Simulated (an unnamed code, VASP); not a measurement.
MgBeS3 in VASP and in the unnamed code

Contents of INCAR:

```
SYSTEM = MgBeS3
ALGO = Normal ; EDIFF = 1E-6
ENCUT = 600 ; GGA = PE
GGA_COMPAT = .False. ; ISIF = 2
ISMEAR = 0 ; LASPH = .True.
LCHARG = .False. ; LREAL = .False.
LWAVE = .False. ; NBANDS = 41
NELM = 120 ; PREC = Accurate
SIGMA = 0.1
```

The input KPOINTS:

```
k-points
0
Gamma
  4 2 2
  0 0 0
```

Contents of POSCAR:

```
MgBeS3
1.0
    1.8729572970     -3.2440571989      0.0000000000
   -5.6188718911     -3.2440571988      0.0000000000
    0.0000000000      0.0000000000     -7.4588167739
Mg Be S
2 2 6
Direct
    0.0000000000      0.6666666667      0.7910326713
    0.5000000000      0.1666666667      0.7910326713
    0.5000000000      0.8333333333      0.3550113946
    0.0000000000      0.3333333333      0.3550113946
    0.5000000000      0.8333333333      0.6208201131
    0.0000000000      0.3333333333      0.6208201131
    0.5000000000      0.5000000000      0.9798896159
    1.0000000000      0.0000000000      0.9798896159
    0.5000000000      0.5000000000      0.2632462051
    1.0000000000      0.0000000000      0.2632462051
```

Input for the unnamed code:

```yaml
crystal:
  lattice:
    - [1.872957297, -3.2440571989, 0.0]
    - [-5.6188718911, -3.2440571988, 0.0]
    - [0.0, 0.0, -7.4588167739]
  atoms:
    - { symbol: Mg, position: [0.0, 0.6666666667, 0.7910326713] }
    - { symbol: Mg, position: [0.5, 0.1666666667, 0.7910326713] }
    - { symbol: Be, position: [0.5, 0.8333333333, 0.3550113946] }
    - { symbol: Be, position: [0.0, 0.3333333333, 0.3550113946] }
    - { symbol: S, position: [0.5, 0.8333333333, 0.6208201131] }
    - { symbol: S, position: [0.0, 0.3333333333, 0.6208201131] }
    - { symbol: S, position: [0.5, 0.5, 0.9798896159] }
    - { symbol: S, position: [1.0, 0.0, 0.9798896159] }
    - { symbol: S, position: [0.5, 0.5, 0.2632462051] }
    - { symbol: S, position: [1.0, 0.0, 0.2632462051] }
basis:
  ecutwfc: 420
kpoints:
  mp_grid: { grid: [4, 2, 2] }
hamiltonian:
  xc: pbe
scf:
  occupations: { method: gaussian, width: 0.1 }
  lower_state_search: "off"
output:
  forces: true
  stress: true
  eigenvalues: true
```

Alike in both runs: task single point; functional PBE; k mesh 4 × 2 × 2; occupations gaussian, width 0.1 eV; no spin polarisation.

```csv
,VASP,unnamed code
version,VASP 6.6.1,unnamed code
potentials or method,"VASP PAW PBE potentials, release 64 (Mg_sv, Be, S), cutoff 600 eV","scalar-relativistic, plane waves, PAW"
valence electrons in the cell,60,60
```

The unnamed code gave:

* gap on the k mesh at the Fermi level (eV): 1.44
* least direct gap on the mesh (eV): 1.44
* rms of the force components (eV/Å): 0.005

Q: Estimate VASP's values.

A: gap on the k mesh at the Fermi level (eV): 1.46; least direct gap on the mesh (eV): 1.46; rms of the force components (eV/Å): 0.037.

Atom by atom the forces differ by 0.037 eV/Å (rms over components).

The k mesh is coarse, so the values compare programs but aren't converged. Noted on VASP's run: the cutoff is short for stress, so the pressure is rough.

Refining the calculation:

A setting needs another look in the VASP run above. ENCUT = 600 eV leaves little margin over the default cutoff (ENMAX) of the Mg_sv potential. An incomplete basis shows most in the stress, where it acts as a false pressure (Pulay stress), and so also in a relaxed cell. The usual choice for stresses is about 1.3 times the largest ENMAX.

The run was repeated with this line in the INCAR, all else as before:

```
ENCUT = 650
```

|  | first run | second run |
| --- | --- | --- |
| pressure (GPa) | -0.07 | -0.13 |
| gap on the k mesh (eV) | 1.46 | 1.46 |
| largest force on an atom (eV/Å) | 0.111 | 0.110 |

Here the changes are small in absolute terms, which could only be known by checking.

Both runs used VASP 6.6.1, the later one in a build with local bug fixes that don't change this comparison.

The programs were launched with these commands:

- VASP: `mpirun -np 1 vasp_std > vasp.out`
- unnamed code: `dft run input.yaml --threads 1 --pin off --max-ram 2560MiB --backend cpu --events-out ev --progress --plain --runs-dir out`
